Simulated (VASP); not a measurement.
# YN (Fm-3m) in VASP: a series of runs

One crystal, YN, is run at these levels: PBE, PBEsol; tasks: evGW0 quasiparticle levels, G0W0 quasiparticle levels.

All numbers are computed with VASP 6.6.1; they aren't measurements. Logs are shortened: lines on timing, memory, paths and dates and some standing lists are left out, and cuts for length are marked.

### Step 1. Starting point

It takes space group Fm-3m (No. 225, cubic). Conventional cell: a = 4.877 Å, b = 4.877 Å, c = 4.877 Å, α = 90.00°, β = 90.00°, γ = 90.00°. Y (site symmetry m-3m) is surrounded by 6 N at 2.44 Å. Around N (site symmetry m-3m) lie 6 Y at 2.44 Å.

### Step 2. EvGW0 quasiparticle levels, PBE

The input, POSCAR:

```
YN
1.0
    0.0000000000      2.4385000000      2.4385000000
    2.4385000000      0.0000000000      2.4385000000
    2.4385000000      2.4385000000      0.0000000000
Y N
1 1
Direct
    0.0000000000      0.0000000000      0.0000000000
    0.5000000000      0.5000000000      0.5000000000
```

The input, INCAR.step1:

```
SYSTEM = YN
ALGO     = Normal         ! electronic algorithm
EDIFF    = 1E-8           ! SCF threshold, eV
ENCUT    = 450            ! plane-wave cutoff, eV
GGA      = PE             ! functional
ISMEAR   = 0              ! smearing method
LASPH    = .True.         ! aspherical terms in the spheres
LCHARG   = .False.        ! write CHGCAR
LREAL    = .False.        ! projectors in reciprocal space
LWAVE    = .True.         ! write WAVECAR
NELM     = 100            ! most SCF steps
PREC     = Accurate       ! precision mode
SIGMA    = 0.01           ! smearing width, eV
```

The input, INCAR.step2:

```
SYSTEM = YN
ALGO     = Exact          ! electronic algorithm
EDIFF    = 1E-8           ! SCF threshold, eV
ENCUT    = 450            ! plane-wave cutoff, eV
GGA      = PE             ! functional
ISMEAR   = 0              ! smearing method
ISTART   = 1            
LASPH    = .True.         ! aspherical terms in the spheres
LCHARG   = .False.        ! write CHGCAR
LOPTICS  = .True.         ! frequency-dependent dielectric function
LREAL    = .False.        ! projectors in reciprocal space
LWAVE    = .True.         ! write WAVECAR
NBANDS   = 284            ! bands
NELM     = 1              ! most SCF steps
PREC     = Accurate       ! precision mode
SIGMA    = 0.01           ! smearing width, eV
```

The input, INCAR.step3:

```
SYSTEM = YN
ALGO     = EVGW0          ! electronic algorithm
EDIFF    = 1E-8           ! SCF threshold, eV
ENCUT    = 450            ! plane-wave cutoff, eV
ENCUTGW  = 200            ! cutoff of the response function
GGA      = PE             ! functional
ISMEAR   = 0              ! smearing method
ISTART   = 1            
LASPH    = .True.         ! aspherical terms in the spheres
LCHARG   = .False.        ! write CHGCAR
LREAL    = .False.        ! projectors in reciprocal space
LWAVE    = .False.        ! write WAVECAR
NBANDS   = 284            ! bands
NBANDSGW = 16           
NELMGW   = 4            
NOMEGA   = 64             ! frequency points
PREC     = Accurate       ! precision mode
PRECFOCK = Fast         
SIGMA    = 0.01           ! smearing width, eV
```

The input, KPOINTS:

```
k-points
0
Gamma
  5 5 5
  0 0 0
```

Potentials or basis: VASP PAW PBE potentials, release 64 (Y_sv_GW, N_GW).

Launch:

```
cat potpaw_PBE.64/Y_sv_GW/POTCAR potpaw_PBE.64/N_GW/POTCAR > POTCAR
cp INCAR.step1 INCAR
mpirun -np 1 vasp_std > vasp.out
cp INCAR.step2 INCAR
mpirun -np 1 vasp_std > vasp.out
cp INCAR.step3 INCAR
mpirun -np 1 vasp_std > vasp.out
```

OUTCAR:

```text
SYSTEM = YN
   EDIFF = 1E-8
   ENCUT = 450
   ENCUTGW = 200
   GGA = PE
   ISMEAR = 0
   ISTART = 1
   LASPH = .True.
   LREAL = .False.
   NELMGW = 4
   PREC = Accurate
   PRECFOCK = Fast

 ion  position               nearest neighbor table
   1  0.000  0.000  0.000-
   2  0.500  0.500  0.500-

  LATTYP: Found a face centered cubic cell.
 ALAT       =     4.8770000000

  Lattice vectors:

 A1 = (   0.0000000000,   2.4385000000,   2.4385000000)
 A2 = (   2.4385000000,   0.0000000000,   2.4385000000)
 A3 = (   2.4385000000,   2.4385000000,   0.0000000000)

Analysis of symmetry for initial positions (statically):
=====================================================================
 Subroutine PRICEL returns:
 Original cell was already a primitive cell.

 Routine SETGRP: Setting up the symmetry group for a
 face centered cubic supercell.

 Subroutine GETGRP returns: Found 48 space group operations
 (whereof 48 operations were pure point group operations)
 out of a pool of 48 trial point group operations.

The static configuration has the point symmetry O_h .

Analysis of symmetry for dynamics (positions and initial velocities):
=====================================================================
 Subroutine PRICEL returns:
 Original cell was already a primitive cell.

 Routine SETGRP: Setting up the symmetry group for a
 face centered cubic supercell.

 Subroutine GETGRP returns: Found 48 space group operations
 (whereof 48 operations were pure point group operations)
 out of a pool of 48 trial point group operations.

The dynamic configuration has the point symmetry O_h .

 Subroutine INISYM returns: Found 48 space group operations
 (whereof 48 operations are pure point group operations),
 and found     1 'primitive' translations

----------------------------------------------------------------------------------------

                                     Primitive cell

  volume of cell :      29.0000

  direct lattice vectors                    reciprocal lattice vectors
     0.000000000  2.438500000  2.438500000    -0.205044084  0.205044084  0.205044084
[... 48 lines left out ...]
 -0.400000  0.200000  0.000000     24.000000
 -0.200000  0.200000  0.000000     12.000000
  0.400000  0.400000  0.000000      6.000000
 -0.400000  0.400000  0.000000     12.000000
 -0.400000  0.400000  0.200000     24.000000
   k-points           NKPTS =     10   k-points in BZ     NKDIM =    125   number of bands    NBANDS=    284
   number of dos      NEDOS =    301   number of ions     NIONS =      2
   total plane-waves  NPLWV =  13824
   dimension x,y,z NGX =    24 NGY =   24 NGZ =   24
   dimension x,y,z NGXF=    48 NGYF=   48 NGZF=   48
   ions per type =               1   1
   NGX,Y,Z   is equivalent  to a cutoff of  11.57, 11.57, 11.57 a.u.
   NGXF,Y,Z  is equivalent  to a cutoff of  23.14, 23.14, 23.14 a.u.
 SYSTEM =  YN
   PREC   = accura    normal or accurate (medium, high low for compatibility)
   ISTART =      1    job   : 0-new  1-cont  2-samecut
   ICHARG =      0    charge: 1-file 2-atom 10-const
   ISPIN  =      1    spin polarized calculation?
   LNONCOLLINEAR =      F non collinear calculations
   LSORBIT =      F    spin-orbit coupling
   LASPH  =      T    aspherical Exc in radial PAW
   ENCUT  =  450.0 eV  33.07 Ry    5.75 a.u.   5.96  5.96  5.96*2*pi/ulx,y,z
   NELM   =     60;   NELMIN=  2; NELMDL=  0     # of ELM steps
   EDIFF  = 0.1E-07   stopping-criterion for ELM
   LREAL  =      F    real-space projection
   EDIFFG = 0.1E-06   stopping-criterion for IOM
   NSW    =      0    number of steps for IOM
   IBRION =     -1    ionic relax: 0-MD 1-quasi-New 2-CG
   NFREE  =      0    steps in history (QN), initial steepest desc. (CG)
   ISIF   =      0    stress and relaxation
   ISYM   =      3    0-nonsym 1-usesym 2-fastsym
   POTIM  = 0.5000    time-step for ionic-motion
   TEBEG  =    0.0;   TEEND  =   0.0 temperature during run
   PSTRESS=    0.0 pullay stress
   NELECT =      16.0000    total number of electrons
   NUPDOWN=      -1.0000    fix difference up-down
   EMIN   =  10.00;   EMAX   =-10.00  energy-range for DOS
   EFERMI =   0.00;   METHOD = LEGACY
   ISMEAR =     0;   SIGMA  =   0.01  broadening in eV -4-tet -1-fermi 0-gaus
   EFERMI_NEDOS =   21; number of points for ismear=-14 and -15
   IALGO  =     38    algorithm
   IMIX   =      4    mixing-type and parameters
     AMIX     =   0.40;   BMIX     =  1.00
     AMIX_MAG =   1.60;   BMIX_MAG =  1.00
  volume/ion in A,a.u.               =      14.50        97.85
  Fermi-wavevector in a.u.,A,eV,Ry     =   1.342710  2.537353 24.529520  1.802869
  Thomas-Fermi vector in A             =   2.470842
   LORBIT       =      0    0 simple, 1 ext, 2 COOP (PROOUT), +10 PAW based schemes
   GGA     = PE    functional components
   LHFCALC =     T    Hartree Fock is set to
   PRECFOCK=fast      Normal, Fast or Accurate (Low or Medium for compatibility)
   ENCUT4O =  -1.0   cutoff for four orbital integrals eV
   NKREDX  =     1    reduce k-point grid by
   NKREDY  =     1    reduce k-point grid by
   NKREDZ  =     1    reduce k-point grid by
   AEXX    =    1.0000 exact exchange contribution
   HFSCREEN=    0.0000 screening length (either q_TF or 0.3 A-1)
   HFSCREENC=   0.0000 screening length for correlation (either q_TF or 0.3 A-1)
   ENCUTFOCK=  -1.0 apply spherical cutoff to Coloumb kernel
   IVDW    =     0    specifies the selected vdW correction
   LEPSILON=     F    determine dielectric tensor
   LRPA    =     F    only Hartree local field effects (RPA)
   LRPAFORCE           =     F    calculate RPA forces
   ENCUTGW             = 200.0    cutoff for response function in eV
   ENCUTGWSOFT         = 160.0    soft cutoff for Coulomb kernel in GW response function in eV
   ENCUTLF             =  -1.0    cutoff for local field effects
   NELMGW              =     4    number of iterations in solving QP/BSE equation
   NELMHF              =     1    number of iterations in the inner HF iteration
   NKREDLFX            =     1    NKREDLFY  =   1   NKREDLFZ  =   1
 non-spin polarized calculation
 Gauss-broadening in eV      SIGMA  =   0.01
  energy-cutoff  :      450.00
  volume of cell :       29.00
 maximum number of plane-waves:       635
  NGX = 14; NGY = 14; NGZ = 14
   NGX = 11   NGY = 11   NGZ = 11
 maximum number of plane-waves:       194

 QP shifts <psi_nk| G(iteration)W_0 |psi_nk>: iteration 1
 for sc-GW calculations column KS-energies equals QP-energies in previous step
 and V_xc(KS)=  KS-energies - (<T + V_ion + V_H > + <T+V_H+V_ion>^1  + <V_x>^1)

 k-point   1 :       0.0000    0.0000    0.0000
  band No.  KS-energies  QP-energies   sigma(KS)   V_xc(KS)     V^pw_x(r,r')   Z            occupation Imag(sigma)

      1     -33.0898     -34.0587     -20.8619     -19.2372     -31.8902       0.5963       2.0000       1.1837
      2     -12.7491     -14.2096     -20.2773     -18.2243     -25.4640       0.7114       2.0000       0.4539
      3     -12.7491     -14.2096     -20.2773     -18.2243     -25.4640       0.7114       2.0000       0.4539
      4     -12.7491     -14.2096     -20.2773     -18.2243     -25.4640       0.7114       2.0000       0.4539
      5      -5.2026      -6.0952     -17.3430     -15.9060     -25.1117       0.6212       2.0000       1.0963
      6       7.7092       7.2809     -17.1070     -16.5156     -19.6166       0.7242       2.0000       0.1882
[... 781 lines left out ...]
      2     -15.4294     -15.4593     -19.4863       4.0141     -25.2060       0.7008       2.0000       0.6531
      3     -15.1750     -15.2052     -19.7736       4.5559     -25.2473       0.7067       2.0000       0.5566
      4     -14.9791     -15.0086     -19.9441       4.9233     -25.3469       0.7056       2.0000       0.5040
      5      -5.5371      -5.5605     -18.2406      12.6671     -25.6097       0.6442       2.0000       1.0309
      6       4.5036       4.4958     -15.1478      19.6404     -18.3487       0.7105       2.0000       0.2906
[... 8 lines left out ...]
     15      21.0076      21.0090     -12.1768      33.1862      -5.7158       0.7672       0.0000      -0.6035
     16      22.5329      22.5347     -12.0470      34.5822      -5.2434       0.7738       0.0000      -0.8502
```

Wall time 26 min (1 thread of Intel Xeon Platinum 8488C (Sapphire Rapids), shared host); peak memory 0.7 GiB.

What came out:

- Band gap on the k mesh, mean-field level: 0.34 eV, indirect (least direct gap 0.78 eV)
- Quasiparticle gap: 1.05 eV
- Least direct quasiparticle gap: 1.55 eV

Mean-field levels at points of the mesh, in eV from the valence-band top:
| k point | band 5 | band 6 | band 7 | band 8 | band 9 | band 10 | band 11 | band 12 |
| --- | --- | --- | --- | --- | --- | --- | --- | --- |
| (0.00, 0.00, 0.00) | -12.91 | 0.00 | 0.00 | 0.00 | 3.12 | 3.12 | 3.12 | 4.22 |

Quasiparticle gap after each update of the energies (eV): 0.90, 1.02, 1.04, 1.05

Caveat: the k mesh is coarse (spacing up to 0.45 Å⁻¹), so the values aren't converged; screening cutoff and mesh are small and nothing is extrapolated, so the quasiparticle values aren't converged; an odd mesh through Γ misses points on the zone boundary, where band edges often lie.

(Continued in part 2 of 3.)

A closer look at the VASP input:

The output of one of the VASP runs behind these results (YN, GW on PBE, 5×5×5 mesh) holds a warning:

```
Automatic setting of frequency mesh for GW failed. Frequency mesh
properly not suitable for determining QP energies. Consider
increasing number of kpoints.
```

The frequency grid, with NOMEGA = 64 and OMEGAMAX left to VASP, is too coarse for a Kohn–Sham gap of 0.34 eV. The warning speaks of k-points, but it appears when OMEGAMAX/NOMEGA is more than about half the Kohn–Sham gap, and a denser frequency grid ends it on the same k mesh.

So the calculation was run again with these lines in the INCAR, all else as before:

```
NOMEGA = 192
OMEGAMAX = 30
```

The warning no longer appears. A third run, with NOMEGA = 288, tests whether that is enough.

|  | first run | second run | third run |
| --- | --- | --- | --- |
| quasiparticle gap (eV) | 1.05 | 0.93 | 0.91 |
| least direct quasiparticle gap (eV) | 1.55 | 1.43 | 1.41 |

The coarse grid made the gap 0.12 eV wider than the second run's. Refining further moves it by only 0.02 eV, so about 0.91 eV is the value to keep from these settings. The k mesh, the bands and the response cutoff are unchanged, so this says nothing about their convergence.

All runs used VASP 6.6.1, the later ones in a build with local bug fixes that don't change this comparison. The second took 45 min on one core of an Intel Xeon Platinum 8375C, on a shared host.
